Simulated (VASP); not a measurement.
Crystal: Se.

```
CELL_PARAMETERS angstrom
5.98017 0.00000 0.00000
0.00000 5.98017 0.00000
0.00000 0.00000 5.98017
ATOMIC_POSITIONS crystal
Se 0.50000 0.50000 0.50000
Se 0.00000 0.00000 0.00000
Se 0.25000 0.00000 0.50000
Se 0.50000 0.25000 0.00000
Se 0.50000 0.75000 0.00000
Se 0.75000 0.00000 0.50000
Se 0.00000 0.50000 0.75000
Se 0.00000 0.50000 0.25000
```

```yaml
Program: VASP 6.6.1
Task: relaxation of cell and atoms
Functional: r2SCAN
Potentials_or_basis: VASP PAW PBE potentials, release 64 (Se)
Cutoff: 600 eV
k_mesh: 4 × 4 × 4
Occupations: gaussian, width 0.1 eV
Spin: no spin polarisation
```

At the start: pressure -9.5 GPa; volume 26.73 Å³/atom.

Problem. How do energy, volume and symmetry change on relaxing?

Solution. Over 3 steps the energy falls by 221.1 meV/atom and the volume is 20.89 Å³/atom (-21.8 %); space group Pm-3n (No. 223, to 0.05 Å).

Step by step:
```tsv
step	energy change (eV)	largest force (eV/Å)	pressure (GPa)	volume (Å³)
1	0.0000	0.0000	-9.55	213.86
2	-1.7670	0.0000	-0.46	168.24
3	-1.7687	0.0000	-0.02	167.15
```

Final structure:
```
Se
1.0
     5.50849    0.00000    0.00000
     0.00000    5.50849    0.00000
     0.00000    0.00000    5.50849
Se
8
Direct
  0.50000 0.50000 0.50000
  0.00000 0.00000 0.00000
  0.25000 0.00000 0.50000
  0.50000 0.25000 0.00000
  0.50000 0.75000 0.00000
  0.75000 0.00000 0.50000
  0.00000 0.50000 0.75000
  0.00000 0.50000 0.25000
```

Caveat: the volume moved by over 15 % at a fixed basis, so the end points are rough; the PAW data sets were made with another functional, which shifts forces and pressure a little.

Timing: the r2SCAN cell relaxation behind this (8 atoms in its input) took 8.8 min on one MPI rank of Intel Xeon Platinum 8375C (Ice Lake). The command was `mpirun -np 1 vasp_std > vasp.out`. The host was shared with other jobs, which can slow a run.

A second look at the settings:

The output of the VASP run above holds a warning:

```
Your highest band is occupied at some k-points! Unless you are
performing a calculation for an insulator or semiconductor, without
unoccupied bands, you have included TOO FEW BANDS!! Please increase
the parameter NBANDS in file INCAR to ensure that the highest band
is unoccupied at all k-points. It is always recommended to include
a few unoccupied bands to accelerate the convergence of
molecular-dynamics runs (even for insulators or semiconductors),
since the presence of unoccupied bands improves wavefunction
prediction and helps to suppress 'band-crossings'.
```

With 29 bands the highest one wasn't always empty. A run without an empty band can't tell whether further states should be occupied, and if they should, its results are off.

So the calculation was run again with this line in the INCAR, all else as before:

```
NBANDS = 41
```

The warning no longer appears.

|  | first run | second run |
| --- | --- | --- |
| energy per atom, σ → 0 (eV) | -13.3884 | -13.3919 |
| relaxed volume per atom (Å³) | 20.89 | 20.87 |
| relaxed length of the first cell vector (Å) | 5.508 | 5.506 |

With the change the energy per atom falls by 0.0035 eV. As far as this setting goes, the second run's values are the better ones. But the second run ends far from its input cell, whose plane waves it kept, so it should be relaxed again from there. The other settings and the input cell are as before, and weren't tested.

Both runs used VASP 6.6.1, the later one in a build with local bug fixes that don't change this comparison. The second took 11 min on one core of an Intel Xeon 6975P-C, on a shared host.
